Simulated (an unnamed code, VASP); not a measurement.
Os: VASP beside the unnamed code

```
Os
1.0
     2.78697    0.00000    0.00000
    -1.39349    2.41359    0.00000
     0.00000    0.00000    8.98854
Os
4
Direct
  0.00000 0.00000 0.00000
  0.00000 0.00000 0.50000
  0.33333 0.66667 0.75000
  0.66667 0.33333 0.25000
```

Alike in both runs: task relaxation of cell and atoms; functional r2SCAN; k mesh 9 × 9 × 2; occupations gaussian, width 0.1 eV; no spin polarisation.

```csv
,VASP,unnamed code
version,VASP 6.6.1,unnamed code
potentials or method,"VASP PAW PBE potentials, release 64 (Os)","scalar-relativistic, plane waves, PAW"
plane-wave cutoff (eV),600,500
valence electrons in the cell,32,64
```

The unnamed code gave:

| Quantity | Value |
| --- | --- |
| gap on the k mesh at the Fermi level, each at its own relaxed structure (eV) | none |
| relaxed volume (Å³/atom) | 14.05 |
| relaxed length of the cell vector where the two differ most in proportion (Å) | 8.793 |

**Question.** Estimate VASP's values.

**Answer.** gap on the k mesh at the Fermi level, each at its own relaxed structure (eV): none; relaxed volume (Å³/atom): 14.08; relaxed length of the cell vector where the two differ most in proportion (Å): 8.801.

VASP's potentials were made for PBE, not for r2SCAN. A gap of «none» marks a metal or a gap that the smearing closes. VASP's potentials hold 32 valence electrons a cell and the unnamed code's 64, so a difference there can come from the potentials and not from the codes.

Spin-orbit coupling is off throughout. Noted on VASP's run: too few bands were computed for a metal, which may touch its energy and stress.

Checking the settings:

The output of the VASP run above holds a warning:

```
Your highest band is occupied at some k-points! Unless you are
performing a calculation for an insulator or semiconductor, without
unoccupied bands, you have included TOO FEW BANDS!! Please increase
the parameter NBANDS in file INCAR to ensure that the highest band
is unoccupied at all k-points. It is always recommended to include
a few unoccupied bands to accelerate the convergence of
molecular-dynamics runs (even for insulators or semiconductors),
since the presence of unoccupied bands improves wavefunction
prediction and helps to suppress 'band-crossings'.
```

With 20 bands the highest one wasn't always empty. A run without an empty band can't tell whether further states should be occupied, and if they should, its results are off.

The run was repeated with this line in the INCAR, all else as before:

```
NBANDS = 28
```

The warning no longer appears.

|  | first run | second run |
| --- | --- | --- |
| relaxed volume per atom (Å³) | 14.08 | 14.08 |
| relaxed length of the third cell vector (Å) | 8.801 | 8.801 |

Here the values hardly move, which could only be known by checking.

Both runs used VASP 6.6.1, the later one in a build with local bug fixes.
